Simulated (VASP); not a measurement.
# SrTiO3 (P4/mmm) in VASP: dielectric tensor with r2SCAN

Aim: the dielectric tensor of SrTiO3 with r2SCAN.

All numbers are computed with VASP 6.6.1; they aren't measurements. Logs are shortened: lines on timing, memory, paths and dates and some standing lists are left out, and cuts for length are marked.

## Step 1: The cell of the first run

Symmetry: P4/mmm, No. 123, tetragonal system. The conventional cell has a = 3.907 Å, b = 3.907 Å, c = 3.751 Å, α = 90.00°, β = 90.00°, γ = 90.00°. Within 3.6 Å of Sr (site symmetry 4/mmm) lie 12 O at 2.71 to 2.76 Å and 8 Ti at 3.34 Å. Within 2.5 Å of Ti (site symmetry 4/mmm) lie 6 O at 1.88 to 1.95 Å. O (site symmetry 4/mmm) has 2 Ti at 1.88 Å within 2.5 Å. O (site symmetry mmm) has 2 Ti at 1.95 Å within 2.6 Å.

## Step 2: Dielectric tensor, r2SCAN (uniaxial z strain -4.0%)

The input, INCAR:

```
SYSTEM = SrTiO3
  PREC = Accurate
  ENCUT = 520
  EDIFF = 1E-8
  ISMEAR = 0
  SIGMA = 0.01
  LREAL = .FALSE.
  LASPH = .TRUE.
  NELM = 100
  ALGO = Normal
  ISIF = 2
  LWAVE = .FALSE.
  LCHARG = .FALSE.
  METAGGA = R2SCAN
  LMIXTAU = .TRUE.
  LCALCEPS = .TRUE.
```

The input, KPOINTS:

```
Automatic mesh
0
G
  6 6 6
  0 0 0
```

The input, POSCAR:

```
SrTiO3
1.0
    3.9068515016      0.0000000000      0.0000000000
    0.0000000000      3.9068515016      0.0000000000
    0.0000000000      0.0000000000      3.7505774415
Sr Ti O
1 1 3
Direct
    0.0000000000      0.0000000000      0.0000000000
    0.5000000000      0.5000000000      0.5000000000
    0.5000000000      0.5000000000      0.0000000000
    0.5000000000      0.0000000000      0.5000000000
    0.0000000000      0.5000000000      0.5000000000
```

Potentials or basis: VASP PAW PBE potentials, release 64 (Sr_sv, Ti_sv, O).

The run is started by

```sh
> cat potpaw_PBE.64/Sr_sv/POTCAR potpaw_PBE.64/Ti_sv/POTCAR potpaw_PBE.64/O/POTCAR > POTCAR
> mpirun -np 1 vasp_std > vasp.out
```

OUTCAR:

```text
SYSTEM = SrTiO3
   PREC = Accurate
   ENCUT = 520
   EDIFF = 1E-8
   ISMEAR = 0
   LREAL = .FALSE.
   LASPH = .TRUE.
   NELM = 100
   ISIF = 2
   METAGGA = R2SCAN

 ion  position               nearest neighbor table
   1  0.000  0.000  0.000-   4 2.71   5 2.71   4 2.71   5 2.71   5 2.71   5 2.71   4 2.71   4 2.71
                             3 2.76   3 2.76   3 2.76   3 2.76   2 3.34   2 3.34   2 3.34   2 3.34
   2  0.500  0.500  0.500-   3 1.88   3 1.88   5 1.95   4 1.95   4 1.95   5 1.95   1 3.34   1 3.34
                             1 3.34   1 3.34   1 3.34   1 3.34   1 3.34   1 3.34
   3  0.500  0.500  0.000-   2 1.88   2 1.88   1 2.76   1 2.76   1 2.76   1 2.76
   4  0.500  0.000  0.500-   2 1.95   2 1.95   1 2.71   1 2.71   1 2.71   1 2.71
   5  0.000  0.500  0.500-   2 1.95   2 1.95   1 2.71   1 2.71   1 2.71   1 2.71

  LATTYP: Found a simple tetragonal cell.
 ALAT       =     3.9068515016
 C/A-ratio  =     0.9600000000

  Lattice vectors:

 A1 = (   3.9068515016,   0.0000000000,   0.0000000000)
 A2 = (   0.0000000000,   3.9068515016,   0.0000000000)
 A3 = (   0.0000000000,   0.0000000000,   3.7505774415)

Analysis of symmetry for initial positions (statically):
=====================================================================
 Subroutine PRICEL returns:
 Original cell was already a primitive cell.

 Routine SETGRP: Setting up the symmetry group for a
 simple tetragonal supercell.

 Subroutine GETGRP returns: Found 16 space group operations
 (whereof 16 operations were pure point group operations)
 out of a pool of 16 trial point group operations.

The static configuration has the point symmetry D_4h.

Analysis of symmetry for dynamics (positions and initial velocities):
=====================================================================
 Subroutine PRICEL returns:
 Original cell was already a primitive cell.

 Routine SETGRP: Setting up the symmetry group for a
 simple tetragonal supercell.

 Subroutine GETGRP returns: Found 16 space group operations
 (whereof 16 operations were pure point group operations)
 out of a pool of 16 trial point group operations.

The dynamic configuration has the point symmetry D_4h.

 Subroutine INISYM returns: Found 16 space group operations
 (whereof 16 operations are pure point group operations),
 and found     1 'primitive' translations

----------------------------------------------------------------------------------------

                                     Primitive cell

  volume of cell :      57.2469

  direct lattice vectors                    reciprocal lattice vectors
     3.906851502  0.000000000  0.000000000     0.255960586  0.000000000  0.000000000
     0.000000000  3.906851502  0.000000000     0.000000000  0.255960586  0.000000000
     0.000000000  0.000000000  3.750577441     0.000000000  0.000000000  0.266625610

  length of vectors
     3.906851502  3.906851502  3.750577441     0.255960586  0.255960586  0.266625610

  position of ions in fractional coordinates (direct lattice)
     0.000000000  0.000000000  0.000000000
     0.500000000  0.500000000  0.500000000
     0.500000000  0.500000000  0.000000000
     0.500000000  0.000000000  0.500000000
     0.000000000  0.500000000  0.500000000

  ion indices of the primitive-cell ions
   primitive index   ion index
                 1           1
                 2           2
                 3           3
                 4           4
                 5           5

----------------------------------------------------------------------------------------

 KPOINTS: Automatic mesh

Automatic generation of k-mesh.
 Grid dimensions read from file:
 generate k-points for:    6    6    6

 Generating k-lattice:

  Cartesian coordinates                     Fractional coordinates (reciprocal lattice)
     0.042660098  0.000000000  0.000000000     0.166666667  0.000000000  0.000000000
     0.000000000  0.042660098  0.000000000     0.000000000  0.166666667  0.000000000
     0.000000000  0.000000000  0.044437602     0.000000000  0.000000000  0.166666667

  Length of vectors
     0.042660098  0.042660098  0.044437602

  Shift w.r.t. Gamma in fractional coordinates (k-lattice)
     0.000000000  0.000000000  0.000000000

 Subroutine IBZKPT returns following result:
 ===========================================

 Found     40 irreducible k-points:

 Following reciprocal coordinates:
            Coordinates               Weight
  0.000000  0.000000  0.000000      1.000000
  0.166667  0.000000  0.000000      4.000000
  0.333333  0.000000  0.000000      4.000000
  0.500000  0.000000  0.000000      2.000000
  0.166667  0.166667  0.000000      4.000000
  0.333333  0.166667  0.000000      8.000000
[... 16 lines left out ...]
  0.333333  0.000000  0.333333      8.000000
  0.500000  0.000000  0.333333      4.000000
 [... further k-points ...]
   k-points           NKPTS =     40   k-points in BZ     NKDIM =     40   number of bands    NBANDS=     24
   number of dos      NEDOS =    301   number of ions     NIONS =      5
   total plane-waves  NPLWV =  25200
   dimension x,y,z NGX =    30 NGY =   30 NGZ =   28
   dimension x,y,z NGXF=    60 NGYF=   60 NGZF=   56
   ions per type =               1   1   3
   NGX,Y,Z   is equivalent  to a cutoff of  12.77, 12.77, 12.41 a.u.
   NGXF,Y,Z  is equivalent  to a cutoff of  25.53, 25.53, 24.82 a.u.
 SYSTEM =  SrTiO3
   PREC   = accura    normal or accurate (medium, high low for compatibility)
   ISTART =      0    job   : 0-new  1-cont  2-samecut
   ICHARG =      2    charge: 1-file 2-atom 10-const
   ISPIN  =      1    spin polarized calculation?
   LNONCOLLINEAR =      F non collinear calculations
   LSORBIT =      F    spin-orbit coupling
   LASPH  =      T    aspherical Exc in radial PAW
   ENCUT  =  520.0 eV  38.22 Ry    6.18 a.u.   7.26  7.26  6.97*2*pi/ulx,y,z
   NELM   =    100;   NELMIN=  2; NELMDL= -5     # of ELM steps
   EDIFF  = 0.1E-07   stopping-criterion for ELM
   LREAL  =      F    real-space projection
   EDIFFG = 0.1E-06   stopping-criterion for IOM
   NSW    =      0    number of steps for IOM
   IBRION =     -1    ionic relax: 0-MD 1-quasi-New 2-CG
   NFREE  =      0    steps in history (QN), initial steepest desc. (CG)
   ISIF   =      2    stress and relaxation
   ISYM   =      2    0-nonsym 1-usesym 2-fastsym
   POTIM  = 0.5000    time-step for ionic-motion
   TEBEG  =    0.0;   TEEND  =   0.0 temperature during run
   PSTRESS=    0.0 pullay stress
   NELECT =      40.0000    total number of electrons
   NUPDOWN=      -1.0000    fix difference up-down
   EMIN   =  10.00;   EMAX   =-10.00  energy-range for DOS
   EFERMI =   0.00;   METHOD = LEGACY
   ISMEAR =     0;   SIGMA  =   0.01  broadening in eV -4-tet -1-fermi 0-gaus
   EFERMI_NEDOS =   21; number of points for ismear=-14 and -15
   IALGO  =     38    algorithm
   IMIX   =      4    mixing-type and parameters
     AMIX     =   0.40;   BMIX     =  1.00
     AMIX_MAG =   1.60;   BMIX_MAG =  1.00
  volume/ion in A,a.u.               =      11.45        77.26
  Fermi-wavevector in a.u.,A,eV,Ry     =   1.452705  2.745215 28.713090  2.110353
  Thomas-Fermi vector in A             =   2.570056
   LORBIT       =      0    0 simple, 1 ext, 2 COOP (PROOUT), +10 PAW based schemes
   METAGGA = R2SCAN    functional components
   LHFCALC =     F    Hartree Fock is set to
   AEXX    =    0.0000 exact exchange contribution
   IVDW    =     0    specifies the selected vdW correction
   LEPSILON=     F    determine dielectric tensor
   LRPA    =     F    only Hartree local field effects (RPA)
   LRPA       =     F
 non-spin polarized calculation
 Gauss-broadening in eV      SIGMA  =   0.01
  energy-cutoff  :      520.00
  volume of cell :       57.25
 maximum number of plane-waves:      1558
 NGX is ok and might be reduce to    30
   NGX = 15   NGY = 15   NGZ = 13

 Total electronic dipole moment: p[elc]=(    -0.00000    -0.00000    -0.00000 ) |e| Angst

 Total electronic dipole moment: p[elc]=(    -0.00000     0.01414    -0.00000 ) |e| Angst

 Total electronic dipole moment: p[elc]=(     0.00000     0.00000     0.00000 ) |e| Angst

 number of electron      39.9999997 magnetization

 Free energy of the ion-electron system (eV)
  ---------------------------------------------------
  ext. energy  EPLUGINS =         0.00000000
  ---------------------------------------------------
  free energy    TOTEN  =       -63.18843125 eV

  energy without entropy =      -63.18843125  energy(sigma->0) =      -63.18843125

 E-fermi :   4.3897     XC(G=0): -12.1609

 val. band max:        4.1995652770   @ k =   0.5000   0.5000   0.5000
 cond. band min:   10000.0000000000   @ k =   0.0000   0.0000   0.0000
 fundamental gap:   9995.8004347230
 Fermi energy:         4.3897068739

 k-point     1 :       0.0000    0.0000    0.0000
  band No.  band energies     occupation
      1     -54.3055      2.00000
      2     -29.5752      2.00000
      3     -29.5725      2.00000
      4     -29.5159      2.00000
      5     -29.5159      2.00000
      6     -14.4244      2.00000
[... 16 lines left out ...]
     23   10000.0000      0.00000
     24   10000.0000      0.00000

 k-point     2 :       0.1667    0.0000    0.0000
  band No.  band energies     occupation
      1     -54.3051      2.00000
      2     -29.6207      2.00000
      3     -29.5744      2.00000
      4     -29.5151      2.00000
      5     -29.4815      2.00000
      6     -14.4527      2.00000
[... 16 lines left out ...]
     23   10000.0000      0.00000
     24   10000.0000      0.00000
[... 565 lines left out ...]
     23   10000.0000      0.00000
     24   10000.0000      0.00000

 k-point    24 :       0.5000    0.0000    0.3333
  band No.  band energies     occupation
      1     -54.3015      2.00000
      2     -29.6736      2.00000
      3     -29.6352      2.00000
      4     -29.5090      2.00000
      5     -29.4821      2.00000
      6     -13.9778      2.00000
[... 16 lines left out ...]
     23   10000.0000      0.00000
     24   10000.0000      0.00000

 [... further k-points ...]

------------------------ aborting loop because EDIFF is reached ----------------------------------------

            Ionic dipole moment: p[ion]=(   -46.88222   -46.88222   -45.00693 ) |e| Angst

 Total electronic dipole moment: p[elc]=(     0.00000    -0.00000     0.01472 ) |e| Angst

 MACROSCOPIC STATIC DIELECTRIC TENSOR (including local field effects)
 ------------------------------------------------------
           5.470743    -0.000000    -0.000000
          -0.000000     5.470743     0.000000
           0.000000     0.000000     5.652774
 ------------------------------------------------------

 PIEZOELECTRIC TENSOR (including local field effects) (e Angst)
          XX          YY          ZZ          XY          YZ          ZX
  --------------------------------------------------------------------------------
  x     0.00000     0.00000     0.00000     0.00000     0.00000     0.00000
  y     0.00000     0.00000     0.00000     0.00000     0.00000     0.00000
  z     0.00000     0.00000     0.00000     0.00000     0.00000     0.00000

 PIEZOELECTRIC TENSOR (including local field effects) (C/m^2)
          XX          YY          ZZ          XY          YZ          ZX
  --------------------------------------------------------------------------------
  x     0.00000     0.00000     0.00000     0.00000     0.00000     0.00000
  y     0.00000     0.00000     0.00000     0.00000     0.00000     0.00000
  z     0.00000     0.00000     0.00000     0.00000     0.00000     0.00000

 BORN EFFECTIVE CHARGES (including local field effects) (in |e|, cummulative output)
 ---------------------------------------------------------------------------------
 ion    1
    1     2.52323     0.00000     0.00000
    2     0.00000     2.52323     0.00000
    3     0.00000     0.00000     2.52338
 ion    2
    1     6.82213     0.00000     0.00000
    2     0.00000     6.82213     0.00000
    3     0.00000     0.00000     7.53823
 ion    3
    1    -1.93128     0.00000     0.00000
    2     0.00000    -1.93128     0.00000
    3     0.00000     0.00000    -6.02397
 ion    4
    1    -2.02913     0.00000     0.00000
    2     0.00000    -5.38495     0.00000
    3     0.00000    -0.00000    -2.01882
 ion    5
    1    -5.38495     0.00000     0.00000
    2     0.00000    -2.02913     0.00000
    3     0.00000     0.00000    -2.01882

  FORCE on cell =-STRESS in cart. coord.  units (eV):
  Direction    XX          YY          ZZ          XY          YZ          ZX
  --------------------------------------------------------------------------------------
  -------------------------------------------------------------------------------------
  Total        2.0560710      2.0560710      6.6764084      0.0000000      0.0000000      0.0000000
  in kB       57.5435629     57.5435629    186.8536278      0.0000000      0.0000000      0.0000000
  external PRESSURE =     100.6469179 kB  Pullay stress =       0.0000000 kB

 VOLUME and BASIS-vectors are now :
 -----------------------------------------------------------------------------
  energy-cutoff  :      520.00
  volume of cell :       57.25
      direct lattice vectors                 reciprocal lattice vectors
     3.906851502  0.000000000  0.000000000     0.255960586  0.000000000  0.000000000
     0.000000000  3.906851502  0.000000000     0.000000000  0.255960586  0.000000000
     0.000000000  0.000000000  3.750577441     0.000000000  0.000000000  0.266625610

 POSITION                                       TOTAL-FORCE (eV/Angst)
 -----------------------------------------------------------------------------------
      0.00000      0.00000      0.00000         0.000000      0.000000      0.000000
      1.95343      1.95343      1.87529         0.000000      0.000000      0.000000
      1.95343      1.95343      0.00000         0.000000      0.000000      0.000000
      1.95343      0.00000      1.87529         0.000000      0.000000      0.000000
      0.00000      1.95343      1.87529         0.000000      0.000000      0.000000
 -----------------------------------------------------------------------------------
    total drift:                                0.000000      0.000000     -0.000000

  FREE ENERGIE OF THE ION-ELECTRON SYSTEM (eV)
  ---------------------------------------------------
  free  energy   TOTEN  =       -63.1884312485 eV

  energy  without entropy=      -63.1884312485  energy(sigma->0) =      -63.18843125
```

Run time: 1.9 h. Hardware: 1 thread of Oxide Virtual Turin-like, shared host; peak memory 0.46 GiB.

What came out:

```
Band gap on the k mesh                  : 2.29 eV (least direct gap 2.64 eV)
Electronic dielectric tensor (diagonal) : 5.47, 5.47, 5.65
Born charges (mean of the diagonal)     : Sr +2.52; Ti +7.06; O -3.30, -3.14 (equal values listed once) e
```

Levels at points of the mesh, in eV from the valence-band top:
```tsv
k point	band 18	band 19	band 20	band 21	band 22	band 23
(0.00, 0.00, 0.00)	-0.39	-0.39	-0.35	2.29	2.37	2.37
(0.50, 0.00, 0.00)	-2.14	-0.77	-0.76	2.53	4.25	4.25
(0.50, 0.50, 0.00)	-1.84	-1.72	-0.22	4.26	4.26	4.73
(0.00, 0.00, 0.50)	-2.17	-0.82	-0.82	2.51	4.68	4.68
(0.50, 0.00, 0.50)	-1.59	-1.59	-0.10	4.26	4.68	5.02
(0.50, 0.50, 0.50)	-0.09	0.00	0.00	4.99	5.25	5.25
```

Electronic dielectric tensor:
```
5.47 0.00 0.00
0.00 5.47 0.00
0.00 0.00 5.65
```

Born effective charge tensors (e):
atom 1, Sr
```
2.52 0.00 0.00
0.00 2.52 0.00
0.00 0.00 2.52
```
atom 2, Ti
```
6.82 0.00 0.00
0.00 6.82 0.00
0.00 0.00 7.54
```
atom 3, O
```
-1.93  0.00  0.00
 0.00 -1.93  0.00
 0.00  0.00 -6.02
```
atom 4, O
```
-2.03  0.00  0.00
 0.00 -5.38  0.00
 0.00  0.00 -2.02
```
atom 5, O
```
-5.38  0.00  0.00
 0.00 -2.03  0.00
 0.00  0.00 -2.02
```

Dipole moments of the cell (e·Å, modulo the quantum; the electronic one includes what the last applied field induces): ionic -46.882, -46.882, -45.007; electronic 0.000, 0.000, 0.015

Caveat: the cell differs from its parent crystal (uniaxial z strain -4.0%); the PAW data sets were made with another functional, which shifts forces and pressure a little.

Where the log of VASP gives a gap of about 10000 eV, its empty bands hold a placeholder energy. The results here don't use that gap.

Follow-up:

The output of the VASP run above holds a warning:

```
One or more components of EFIELD_PEAD are too large for comfort. In
all probability, you are too near to the onset of Zener tunneling.
Possible SOLUTIONS:
) Choose a smaller electric field.
) Use a less dense grid of k-points.
```

The finite field is too strong for this gap and k mesh. Near the onset of Zener tunnelling the polarised state is no longer stable, and the response needn't be linear. A weaker field also needs a tight EDIFF, as the signal shrinks with it.

The run was repeated with this line in the INCAR, and nothing else changed:

```
EFIELD_PEAD = 0.002 0.002 0.002
```

The warning no longer appears.

|  | first run | second run |
| --- | --- | --- |
| electronic dielectric constant, mean of the diagonal | 5.53 | 5.47 |
| largest Born charge in size, mean of the diagonal (e) | 7.06 | 6.91 |

With the change the largest Born charge falls by 0.15 e and the dielectric constant falls by 0.06 (1.1 %). The weaker field's signal is nearer the noise of the electronic convergence, so the difference is a guide to the uncertainty rather than a correction.

Both runs used VASP 6.6.1, the later one in a build with local bug fixes that don't change this comparison. The second took 23 min on one core of an Intel Xeon 6975P-C, on a shared host.
